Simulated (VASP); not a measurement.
# Re (an interface model) in VASP: further runs

The runs below take Re (an interface model) through relaxation of cell and atoms, single point, with PBE.

All numbers are computed with VASP 6.6.1; they aren't measurements. Logs are shortened: lines on timing, memory, paths and dates and some standing lists are left out, and cuts for length are marked.

## 1. Starting point

The cell holds a interface, 12 atoms: a = 2.776 Å, b = 2.776 Å, c = 26.852 Å, α = 90.00°, β = 90.00°, γ = 120.00°.

The cell was built by a generator and needn't be a form met in nature.

## 2. Relaxation of cell and atoms, PBE

File INCAR:

```
ALGO = Normal
EDIFF = 1E-6
EDIFFG = -0.01
ENCUT = 520
GGA = PE
IBRION = 2
ISIF = 3
ISMEAR = 1
KPAR = 8
LASPH = T
LATTICE_CONSTRAINTS = .FALSE. .FALSE. .TRUE.
LCHARG = F
LREAL = F
LWAVE = F
NELM = 120
NSW = 90
PREC = Accurate
SIGMA = 0.1
```

File KPOINTS:

```
k-points
0
Gamma
  19 19 3
```

File POSCAR:

```
Re
1.0
    2.7757631600      0.0000000000      0.0000000000
   -1.3878815800      2.4038813900      0.0000000000
    0.0000000000      0.0000000000     26.8524914200
Re
12
Direct
    0.0000000000      0.0000000000      0.0000000000
    0.3333330000      0.6666670000      0.0833333300
    0.0000000000      0.0000000000      0.1666666700
    0.3333330000      0.6666670000      0.2500000000
    0.6666670000      0.3333330000      0.3333333300
    0.0000000000      0.0000000000      0.4166666700
    0.6666670000      0.3333330000      0.5000000000
    0.0000000000      0.0000000000      0.5833333300
    0.3333330000      0.6666670000      0.6666666700
    0.6666670000      0.3333330000      0.7500000000
    0.3333330000      0.6666670000      0.8333333300
    0.6666670000      0.3333330000      0.9166666700
```

Potentials or basis: VASP PAW PBE potentials, release 64 (Re).

Run with:

```sh
> cat potpaw_PBE.64/Re/POTCAR > POTCAR
> mpirun -np 8 vasp_std > vasp.out
```

OUTCAR:

```text
EDIFF = 1E-6
   EDIFFG = -0.01
   ENCUT = 520
   GGA = PE
   IBRION = 2
   ISIF = 3
   ISMEAR = 1
   LASPH = T
   LREAL = F
   NELM = 120
   NSW = 90
   PREC = Accurate

 ion  position               nearest neighbor table
   1  0.000  0.000  0.000-   2 2.75  12 2.75   2 2.75  12 2.75  12 2.75   2 2.75
   2  0.333  0.667  0.083-   1 2.75   3 2.75   1 2.75   1 2.75   3 2.75   3 2.75
   3  0.000  0.000  0.167-   4 2.75   2 2.75   4 2.75   4 2.75   2 2.75   2 2.75
   4  0.333  0.667  0.250-   5 2.75   3 2.75   5 2.75   3 2.75   3 2.75   5 2.75
   5  0.667  0.333  0.333-   4 2.75   4 2.75   6 2.75   6 2.75   6 2.75   4 2.75
   6  0.000  0.000  0.417-   7 2.75   5 2.75   7 2.75   7 2.75   5 2.75   5 2.75
   7  0.667  0.333  0.500-   6 2.75   8 2.75   6 2.75   8 2.75   6 2.75   8 2.75
   8  0.000  0.000  0.583-   7 2.75   9 2.75   7 2.75   7 2.75   9 2.75   9 2.75
   9  0.333  0.667  0.667-  10 2.75  10 2.75   8 2.75   8 2.75   8 2.75  10 2.75
  10  0.667  0.333  0.750-   9 2.75  11 2.75   9 2.75  11 2.75   9 2.75  11 2.75
  11  0.333  0.667  0.833-  10 2.75  10 2.75  12 2.75  12 2.75  10 2.75  12 2.75
  12  0.667  0.333  0.917-   1 2.75  11 2.75  11 2.75   1 2.75   1 2.75  11 2.75

  LATTYP: Found a hexagonal cell.
 ALAT       =     2.7757631600
 C/A-ratio  =     9.6739130366

  Lattice vectors:

 A1 = (   2.7757631600,   0.0000000000,   0.0000000000)
 A2 = (  -1.3878815800,   2.4038813900,   0.0000000000)
 A3 = (   0.0000000000,   0.0000000000,  26.8524914200)

Analysis of symmetry for initial positions (statically):
=====================================================================
 Subroutine PRICEL returns following result:

  LATTYP: Found a trigonal (rhomboedric) cell.
 ALAT       =     9.0931652422
 COS(alpha) =     0.9534087173

  Lattice vectors:

 A1 = (  -0.0000013879,   1.6025883946,  -8.9508303838)
 A2 = (   1.3878801921,  -0.8012929954,  -8.9508303838)
 A3 = (  -1.3878788042,  -0.8012953993,  -8.9508306523)

   3 primitive cells build up your supercell.

 Routine SETGRP: Setting up the symmetry group for a
 hexagonal supercell.

 Subroutine GETGRP returns: Found 12 space group operations
 (whereof  6 operations were pure point group operations)
 out of a pool of 24 trial point group operations.

The static configuration has the point symmetry C_3v.
 The point group associated with its full space group is D_3d.

Analysis of symmetry for dynamics (positions and initial velocities):
=====================================================================
 Subroutine PRICEL returns following result:

  LATTYP: Found a trigonal (rhomboedric) cell.
 ALAT       =     9.0931652422
 COS(alpha) =     0.9534087173

  Lattice vectors:

 A1 = (  -0.0000013879,   1.6025883946,  -8.9508303838)
 A2 = (   1.3878801921,  -0.8012929954,  -8.9508303838)
 A3 = (  -1.3878788042,  -0.8012953993,  -8.9508306523)

   3 primitive cells build up your supercell.

 Routine SETGRP: Setting up the symmetry group for a
 hexagonal supercell.

 Subroutine GETGRP returns: Found 12 space group operations
 (whereof  6 operations were pure point group operations)
 out of a pool of 24 trial point group operations.

The dynamic configuration has the point symmetry C_3v.
 The point group associated with its full space group is D_3d.

 Subroutine INISYM returns: Found 12 space group operations
 (whereof  6 operations are pure point group operations),
 and found     3 'primitive' translations

----------------------------------------------------------------------------------------

                                     Primitive cell

  volume of cell :      59.7253

  direct lattice vectors                    reciprocal lattice vectors
    -0.000001388  1.602588395 -8.950830384    -0.000000357  0.415993696 -0.037240492
     1.387880192 -0.801292995 -8.950830384     0.360262008 -0.207996533 -0.037240492
    -1.387878804 -0.801295399 -8.950830652    -0.360261641 -0.207997157 -0.037240492

  length of vectors
     9.093165242  9.093164820  9.093165085     0.417657287  0.417657906  0.417657900

  position of ions in fractional coordinates (direct lattice)
     0.000000000  0.000000000  0.000000000
     0.583333330  0.583333330  0.583333330
     0.833333330  0.833333330  0.833333330
     0.416666670  0.416666670  0.416666670

  ion indices of the primitive-cell ions
   primitive index   ion index
                 1           1
                 2           6
                 3           3
                 4           8

----------------------------------------------------------------------------------------

 KPOINTS: k-points

Automatic generation of k-mesh.
 Grid dimensions read from file:
 generate k-points for:   19   19    3

 Generating k-lattice:

  Cartesian coordinates                     Fractional coordinates (reciprocal lattice)
     0.018961120  0.010947208  0.000000000     0.052631579  0.000000000  0.000000000
     0.000000000  0.021894416  0.000000000     0.000000000  0.052631579  0.000000000
     0.000000000  0.000000000  0.012413497     0.000000000  0.000000000  0.333333333

  Length of vectors
     0.021894416  0.021894416  0.012413497

  Shift w.r.t. Gamma in fractional coordinates (k-lattice)
     0.000000000  0.000000000  0.000000000

 Subroutine IBZKPT returns following result:
 ===========================================

 Found    110 irreducible k-points:

 Following reciprocal coordinates:
            Coordinates               Weight
  0.000000  0.000000  0.000000      1.000000
  0.052632 -0.000000  0.000000      6.000000
  0.105263 -0.000000  0.000000      6.000000
  0.157895 -0.000000  0.000000      6.000000
  0.210526  0.000000  0.000000      6.000000
  0.263158 -0.000000  0.000000      6.000000
[... 16 lines left out ...]
  0.263158  0.105263  0.000000     12.000000
  0.315789  0.105263  0.000000     12.000000
 [... further k-points ...]
   k-points           NKPTS =    110   k-points in BZ     NKDIM =    110   number of bands    NBANDS=     50
   number of dos      NEDOS =    301   number of ions     NIONS =     12
   total plane-waves  NPLWV = 115200
   dimension x,y,z NGX =    24 NGY =   24 NGZ =  200
   dimension x,y,z NGXF=    48 NGYF=   48 NGZF=  400
   ions per type =              12
   NGX,Y,Z   is equivalent  to a cutoff of  14.37, 14.37, 12.38 a.u.
   NGXF,Y,Z  is equivalent  to a cutoff of  28.75, 28.75, 24.76 a.u.
 SYSTEM =  unknown system
   PREC   = accura    normal or accurate (medium, high low for compatibility)
   ISTART =      0    job   : 0-new  1-cont  2-samecut
   ICHARG =      2    charge: 1-file 2-atom 10-const
   ISPIN  =      1    spin polarized calculation?
   LNONCOLLINEAR =      F non collinear calculations
   LSORBIT =      F    spin-orbit coupling
   LASPH  =      T    aspherical Exc in radial PAW
   ENCUT  =  520.0 eV  38.22 Ry    6.18 a.u.   5.16  5.16 49.93*2*pi/ulx,y,z
   NELM   =    120;   NELMIN=  2; NELMDL= -5     # of ELM steps
   EDIFF  = 0.1E-05   stopping-criterion for ELM
   LREAL  =      F    real-space projection
   EDIFFG = -.1E-01   stopping-criterion for IOM
   NSW    =     90    number of steps for IOM
   IBRION =      2    ionic relax: 0-MD 1-quasi-New 2-CG
   NFREE  =      1    steps in history (QN), initial steepest desc. (CG)
   ISIF   =      3    stress and relaxation
   ISYM   =      2    0-nonsym 1-usesym 2-fastsym
   POTIM  = 0.5000    time-step for ionic-motion
   TEBEG  =    0.0;   TEEND  =   0.0 temperature during run
   PSTRESS=    0.0 pullay stress
   NELECT =      84.0000    total number of electrons
   NUPDOWN=      -1.0000    fix difference up-down
   EMIN   =  10.00;   EMAX   =-10.00  energy-range for DOS
   EFERMI =   0.00;   METHOD = LEGACY
   ISMEAR =     1;   SIGMA  =   0.10  broadening in eV -4-tet -1-fermi 0-gaus
   EFERMI_NEDOS =   21; number of points for ismear=-14 and -15
   IALGO  =     38    algorithm
   IMIX   =      4    mixing-type and parameters
     AMIX     =   0.40;   BMIX     =  1.00
     AMIX_MAG =   1.60;   BMIX_MAG =  1.00
  volume/ion in A,a.u.               =      14.93       100.76
  Fermi-wavevector in a.u.,A,eV,Ry     =   1.271768  2.403293 22.005982  1.617394
  Thomas-Fermi vector in A             =   2.404683
   LORBIT       =      0    0 simple, 1 ext, 2 COOP (PROOUT), +10 PAW based schemes
   GGA     = PE    functional components
   LHFCALC =     F    Hartree Fock is set to
   AEXX    =    0.0000 exact exchange contribution
   IVDW    =     0    specifies the selected vdW correction
   LEPSILON=     F    determine dielectric tensor
   LRPA    =     F    only Hartree local field effects (RPA)
 conjugate gradient relaxation of ions
 non-spin polarized calculation
 Methfessel and Paxton  Order N= 1 SIGMA  =   0.10
  energy-cutoff  :      520.00
  volume of cell :      179.18
 maximum number of plane-waves:      4853
 NGX is ok and might be reduce to    24
   NGX = 11   NGY = 11   NGZ = 99

--------------------------------------- Ionic step        1  -------------------------------------------

 number of electron      83.9999997 magnetization

 Free energy of the ion-electron system (eV)
  ---------------------------------------------------
  ext. energy  EPLUGINS =         0.00000000
  ---------------------------------------------------
  free energy    TOTEN  =      -148.79344639 eV

  energy without entropy =     -148.79282550  energy(sigma->0) =     -148.79323943

------------------------ aborting loop EDIFF was not reached (unconverged)  ----------------------------

  FORCE on cell =-STRESS in cart. coord.  units (eV):
  Direction    XX          YY          ZZ          XY          YZ          ZX
  --------------------------------------------------------------------------------------
  -------------------------------------------------------------------------------------
  Total       -0.0209783     -0.0209783      0.8684756      0.0000000     -0.0000000      0.0000000
  in kB       -0.1875865     -0.1875865      7.7658356      0.0000000     -0.0000000      0.0000000
  external PRESSURE =       2.4635542 kB  Pullay stress =       0.0000000 kB

 VOLUME and BASIS-vectors are now :
 -----------------------------------------------------------------------------
  energy-cutoff  :      520.00
  volume of cell :      179.18
      direct lattice vectors                 reciprocal lattice vectors
     2.775763160  0.000000000  0.000000000     0.360261284  0.207996951  0.000000000
    -1.387881580  2.403881390  0.000000000     0.000000000  0.415993902  0.000000000
     0.000000000  0.000000000 26.852491420     0.000000000  0.000000000  0.037240492
[... 252 lines left out ...]
  energy  without entropy=     -148.7978977196  energy(sigma->0) =     -148.79866609

--------------------------------------- Ionic step        7  -------------------------------------------

 number of electron      83.9999997 magnetization

 Free energy of the ion-electron system (eV)
  ---------------------------------------------------
  ext. energy  EPLUGINS =         0.00000000
  ---------------------------------------------------
  free energy    TOTEN  =      -148.79912499 eV

  energy without entropy =     -148.79793648  energy(sigma->0) =     -148.79872882

 E-fermi :   7.8350     XC(G=0): -13.6415

 val. band max:        7.8336251828   @ k =   0.4737   0.0526   0.3333
 cond. band min:       7.8399163181   @ k =   0.4211   0.1579   0.0000
 fundamental gap:      0.0062911354
 Fermi energy:         7.8350293090

 k-point     1 :       0.0000    0.0000    0.0000
  band No.  band energies     occupation
      1      -2.0678      2.00000
      2      -1.7479      2.00000
      3      -1.7479      2.00000
      4      -0.8644      2.00000
      5      -0.8644      2.00000
      6       0.2405      2.00000
[... 1261 lines left out ...]
     49      10.0065      0.00000
     50      10.0356      0.00000

 [... further k-points ...]

------------------------ aborting loop because EDIFF is reached ----------------------------------------

  FORCE on cell =-STRESS in cart. coord.  units (eV):
  Direction    XX          YY          ZZ          XY          YZ          ZX
  --------------------------------------------------------------------------------------
  -------------------------------------------------------------------------------------
  Total       -0.4043317     -0.4043317      0.0386917      0.0000000      0.0000000      0.0000000
  in kB       -3.6108874     -3.6108873      0.3455364      0.0000000      0.0000000      0.0000000
  external PRESSURE =      -2.2920795 kB  Pullay stress =       0.0000000 kB
[... 27 lines left out ...]
  FREE ENERGIE OF THE ION-ELECTRON SYSTEM (eV)
  ---------------------------------------------------
  free  energy   TOTEN  =      -148.7991249896 eV

  energy  without entropy=     -148.7979364787  energy(sigma->0) =     -148.79872882

 reached required accuracy - stopping structural energy minimisation
```

Run time: 26 min. Hardware: 8 MPI ranks of Intel Xeon 6975P-C (Granite Rapids), shared host; peak memory 0.86 GiB.

What came out:

| Quantity | Value |
| --- | --- |
| Free energy | -148.7991 eV |
| Relaxed volume | 14.95 Å³/atom |
| Relaxed cell | a = 2.776 Å, b = 2.776 Å, c = 26.887 Å, α = 90.00°, β = 90.00°, γ = 120.00° |
| Space group after relaxing (to 0.05 Å) | R-3m (No. 166) |
| Energy gained by relaxing | 0.5 meV/atom |
| Ionic steps | 7 |
| Pressure after relaxing | -0.2 GPa |
| Largest force after relaxing | 0.005 eV/Å |

Forces on the atoms (eV/Å):
```
Re   0.000  0.000 -0.005
Re   0.000  0.000 -0.001
Re   0.000  0.000  0.001
Re   0.000  0.000  0.005
Re   0.000  0.000 -0.005
Re   0.000  0.000 -0.001
Re   0.000  0.000  0.001
Re   0.000  0.000  0.005
Re   0.000  0.000 -0.005
Re   0.000  0.000 -0.001
Re   0.000  0.000  0.001
Re   0.000  0.000  0.005
```

The path:
| step | energy change (eV) | largest force (eV/Å) | pressure (GPa) | volume (Å³) |
| --- | --- | --- | --- | --- |
| 1 | 0.0000 | 0.1414 | 0.25 | 179.18 |
| 2 | -0.0027 | 0.0525 | -1.06 | 179.80 |
| 3 | -0.0032 | 0.0794 | -0.69 | 179.62 |
| 4 | -0.0051 | 0.0515 | -0.12 | 179.35 |
| 5 | -0.0052 | 0.0452 | -0.23 | 179.41 |
| 6 | -0.0056 | 0.0175 | -0.23 | 179.41 |
| 7 | -0.0057 | 0.0051 | -0.23 | 179.40 |

Final structure:
```
Re
1.0
     2.77576    0.00000    0.00000
    -1.38788    2.40388    0.00000
     0.00000    0.00000   26.88679
Re
12
Direct
  0.00000 0.00000 0.99989
  0.33333 0.66667 0.08377
  0.00000 0.00000 0.16623
  0.33333 0.66667 0.25011
  0.66667 0.33333 0.33322
  0.00000 0.00000 0.41711
  0.66667 0.33333 0.49956
  0.00000 0.00000 0.58344
  0.33333 0.66667 0.66656
  0.66667 0.33333 0.75044
  0.33333 0.66667 0.83289
  0.66667 0.33333 0.91678
```

Caveat: the bands computed are all filled at some k points, so no gap is given. Spin-orbit coupling is left out, which matters for the levels of Re.

## 3. Single point, PBE

File INCAR:

```
SYSTEM = Re
PREC = Accurate
ENCUT = 520
EDIFF = 1E-6
ISMEAR = 1
SIGMA = 0.1
LREAL = .False.
LASPH = .True.
NELM = 80
ALGO = Normal
ISIF = 2
LWAVE = .False.
LCHARG = .True.
GGA = PE
LVHAR = .True.
NBANDS = 54
KPAR = 8
```

File KPOINTS:

```
regular mesh
0
Gamma
  19 19 3
  0 0 0
```

File POSCAR:

```
Re                                      
1.0
    2.7757631600      0.0000000000      0.0000000000
   -1.3878815800      2.4038813900      0.0000000000
    0.0000000000      0.0000000000     26.8867914495
  Re            
    12
Direct
     0.0000000000000000    0.0000000000000000    0.9998901321188391
     0.3333330000000032    0.6666669999999968    0.0837719762630463
     0.0000000000000000    0.0000000000000000    0.1662280237369537
     0.3333330000000032    0.6666669999999968    0.2501098678811607
     0.6666669999999968    0.3333330000000032    0.3332234621188414
     0.0000000000000000    0.0000000000000000    0.4171053162630421
     0.6666669999999968    0.3333330000000032    0.4995613537369558
     0.0000000000000000    0.0000000000000000    0.5834431978811631
     0.3333330000000032    0.6666669999999968    0.6665568021188369
     0.6666669999999968    0.3333330000000032    0.7504386462630441
     0.3333330000000032    0.6666669999999968    0.8328946837369580
     0.6666669999999968    0.3333330000000032    0.9167765378811589
```

Potentials or basis: VASP PAW PBE potentials, release 64 (Re).

Run with:

```sh
> cat potpaw_PBE.64/Re/POTCAR > POTCAR
> mpirun -np 8 vasp_std > vasp.out
```

Run time: 4.8 min. Hardware: 8 MPI ranks of Intel Xeon 6975P-C (Granite Rapids), shared host; peak memory 0.87 GiB.

It converged, with:

```
Free energy            : -148.7991 eV
Pressure               : -0.2 GPa
Largest force          : 0.008 eV/Å
Band gap on the k mesh : none (metal or under the smearing width)
```

Forces on the atoms (eV/Å):
```
Re   0.000  0.000 -0.008
Re   0.000  0.000  0.002
Re   0.000  0.000 -0.002
Re   0.000  0.000  0.008
Re   0.000  0.000 -0.008
Re   0.000  0.000  0.002
Re   0.000  0.000 -0.002
Re   0.000  0.000  0.008
Re   0.000  0.000 -0.008
Re   0.000  0.000  0.002
Re   0.000  0.000 -0.002
Re   0.000  0.000  0.008
```

Stress tensor (GPa, compression positive):
```
-0.37  0.00  0.00
 0.00 -0.37  0.00
 0.00  0.00  0.02
```

Levels at points of the mesh, in eV from the Fermi level:
```tsv
k point	band 38	band 39	band 40	band 41	band 42	band 43	band 44	band 45
(0.00, 0.00, 0.00)	-1.52	-1.52	-1.29	-1.29	-1.07	-1.07	-1.07	-1.07
```

## 4. Single point, PBE

INCAR is that of step 3.

File KPOINTS:

```
regular mesh
0
Gamma
  28 28 5
  0 0 0
```

POSCAR is that of step 3.

Run with:

```sh
> cat potpaw_PBE.64/Re/POTCAR > POTCAR
> mpirun -np 8 vasp_std > vasp.out
```

Wall time 14 min (8 MPI ranks of Intel Xeon 6975P-C (Granite Rapids), shared host); peak memory 2.1 GiB.

Results (log left out):

```
Free energy            : -148.8025 eV
Pressure               : -0.1 GPa
Largest force          : 0.019 eV/Å
Band gap on the k mesh : none (metal or under the smearing width)
```

Forces on the atoms (eV/Å):
```
Re   0.000  0.000 -0.011
Re   0.000  0.000 -0.019
Re   0.000  0.000  0.019
Re   0.000  0.000  0.011
Re   0.000  0.000 -0.011
Re   0.000  0.000 -0.019
Re   0.000  0.000  0.019
Re   0.000  0.000  0.011
Re   0.000  0.000 -0.011
Re   0.000  0.000 -0.019
Re   0.000  0.000  0.019
Re   0.000  0.000  0.011
```

Stress tensor (GPa, compression positive):
```
-0.35  0.00  0.00
 0.00 -0.35  0.00
 0.00  0.00  0.34
```

Levels at points of the mesh, in eV from the Fermi level:
```
           k point  band 38  band 39  band 40  band 41  band 42  band 43  band 44  band 45
(0.00, 0.00, 0.00)    -1.51    -1.51    -1.28    -1.28    -1.06    -1.06    -1.06    -1.06
(0.50, 0.00, 0.00)     0.34     0.55     0.55     0.87     1.78     1.78     1.81     1.81
```

The run has no spin-orbit coupling, so splittings on Re are missing.

## 5. Overview

| task | cell | k mesh | gap on the mesh (eV) | pressure (GPa) | largest force (eV/Å) |
| --- | --- | --- | --- | --- | --- |
| relaxation of cell and atoms | relaxed | 19 × 19 × 3 | - | -0.2 | 0.01 |
| single point | R-3m, 14.95 Å³/atom | 19 × 19 × 3 | none | -0.2 | 0.01 |
| single point | R-3m, 14.95 Å³/atom | 28 × 28 × 5 | none | -0.1 | 0.02 |

Alike in all rows: level PBE; potentials or basis VASP PAW PBE potentials, release 64 (Re); no spin polarisation; cutoff (eV) 520; smearing methfessel-paxton 0.1 eV.

Caveats: the bands computed are all filled at some k points, so no gap is given (some runs).

Total energies depend on the potentials used, so only differences within one code and one set of settings carry meaning.

Follow-up:

There is a warning in the output of one of the VASP runs behind these results (Re, PBE, 19×19×3 mesh):

```
Your highest band is occupied at some k-points! Unless you are
performing a calculation for an insulator or semiconductor, without
unoccupied bands, you have included TOO FEW BANDS!! Please increase
the parameter NBANDS in file INCAR to ensure that the highest band
is unoccupied at all k-points. It is always recommended to include
a few unoccupied bands to accelerate the convergence of
molecular-dynamics runs (even for insulators or semiconductors),
since the presence of unoccupied bands improves wavefunction
prediction and helps to suppress 'band-crossings'.
```

With 50 bands the highest one wasn't always empty. A run without an empty band can't tell whether further states should be occupied, and if they should, its results are off.

So the calculation was run again with this line in the INCAR, and nothing else changed:

```
NBANDS = 70
```

The warning no longer appears.

|  | first run | second run |
| --- | --- | --- |
| energy per atom, σ → 0 (eV) | -12.3999 | -12.3999 |
| relaxed volume per atom (Å³) | 14.95 | 14.95 |

Here the values hardly move, which could only be known by checking. Both runs hold part of the cell fixed (LATTICE_CONSTRAINTS).

Both runs used VASP 6.6.1, the later one in a build with local bug fixes. The second took 6.7 h on one core of an Intel Xeon Platinum 8375C, on a shared host.
